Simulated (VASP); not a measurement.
## Sn2TeO: relaxation of cell and atoms with PBE

Crystal: Sn2TeO.

```
Sn Te O
1.0
     4.00947    0.00000    0.00000
    -2.00473    3.47230    0.00000
     0.00000    0.00000    8.72729
Sn Te O
2 1 1
Direct
  0.00000 0.00000 0.69392
  0.00000 0.00000 0.30608
  0.00000 0.00000 0.50000
  0.00000 0.00000 0.00000
```

The cell was generated, and may not be a known phase.

```json
{
 "Program": "VASP 6.6.1",
 "Task": "relaxation of cell and atoms",
 "Functional": "PBE",
 "Potentials or basis": "VASP PAW PBE potentials, release 64 (Sn_d, Te, O)",
 "Cutoff": "600 eV",
 "k mesh": "6 × 6 × 2",
 "Occupations": "gaussian, width 0.1 eV",
 "Spin": "no spin polarisation",
 "Dipole correction": "no",
 "Further INCAR settings": "ALGO = Normal; EDIFF = 1e-07; IBRION = 2; EDIFFG = -0.04; NSW = 90; ISIF = 3"
}
```

```json
{"Relaxed volume": "25.36 Å³/atom", "Relaxed cell": "a = 3.298 Å, b = 3.298 Å, c = 10.771 Å, α = 90.00°, β = 90.00°, γ = 120.00°", "Space group after relaxing (to 0.1 Å)": "P6/mmm (No. 191)", "Pressure after relaxing": "0.0 GPa", "Largest force after relaxing": "0.018 eV/Å"}
```

Forces on the atoms (eV/Å):
```
Sn   0.000  0.000  0.018
Sn   0.000  0.000 -0.018
Te   0.000  0.000  0.000
O    0.000  0.000  0.000
```

Stress tensor (GPa, compression positive):
```
-0.08  0.00  0.00
 0.00 -0.08  0.00
 0.00  0.00  0.02
```

Final structure:
```xyz
4
Lattice="3.2978 0.0000 0.0000 -1.6489 2.8560 0.0000 0.0000 0.0000 10.7709" Properties=species:S:1:pos:R:3 pbc="T T T"
Sn    0.0000    0.0000    1.9846
Sn    0.0000    0.0000    8.7862
Te    0.0000    0.0000    5.3854
O     0.0000    0.0000    0.0000
```

Levels at points of the mesh, in eV from the Fermi level:
| k point | band 17 | band 18 | band 19 | band 20 | band 21 | band 22 |
| --- | --- | --- | --- | --- | --- | --- |
| (0.00, 0.00, 0.00) | -1.49 | -1.49 | 0.64 | 2.98 | 2.98 | 4.56 |
| (0.50, 0.00, 0.00) | -3.26 | -2.90 | -1.89 | -1.03 | 0.07 | 0.52 |
| (0.00, 0.00, 0.50) | -1.49 | -1.49 | 2.34 | 2.90 | 2.97 | 2.97 |
| (0.50, 0.00, 0.50) | -2.74 | -2.13 | -1.89 | -1.18 | -0.98 | 0.52 |

It took 35 min on 1 thread of Intel(R) Xeon(R) Platinum 8488C (Sapphire Rapids) (shared host), peak memory 0.38 GiB.

Caveat: the volume moved by over 15 % at a fixed basis, so the end points are rough; the highest band isn't always empty, so the run may have too few bands; spin-orbit coupling is left out, which moves the levels of the heavy elements.

A closer look at the VASP input:

The output of the VASP run above holds a warning:

```
Your highest band is occupied at some k-points! Unless you are
performing a calculation for an insulator or semiconductor, without
unoccupied bands, you have included TOO FEW BANDS!! Please increase
the parameter NBANDS in file INCAR to ensure that the highest band
is unoccupied at all k-points. It is always recommended to include
a few unoccupied bands to accelerate the convergence of
molecular-dynamics runs (even for insulators or semiconductors),
since the presence of unoccupied bands improves wavefunction
prediction and helps to suppress 'band-crossings'.
```

With 24 bands the highest one wasn't always empty. A run without an empty band can't tell whether further states should be occupied, and if they should, its results are off.

The run was repeated with this line in the INCAR, all else as before:

```
NBANDS = 34
```

The warning no longer appears.

|  | first run | second run |
| --- | --- | --- |
| relaxed volume per atom (Å³) | 25.36 | 25.37 |
| relaxed length of the first cell vector (Å) | 3.298 | 3.298 |
| relaxed length of the third cell vector (Å) | 10.771 | 10.772 |

Here the values hardly move, which could only be known by checking.

Both runs used VASP 6.6.1, the later one in a build with local bug fixes. The second took 48 min on one core of an Intel Xeon Platinum 8259CL, on a shared host.

The run was launched with:

```sh
cat potpaw_PBE.64/Sn_d/POTCAR potpaw_PBE.64/Te/POTCAR potpaw_PBE.64/O/POTCAR > POTCAR
mpirun -np 1 vasp_std > vasp.out
```
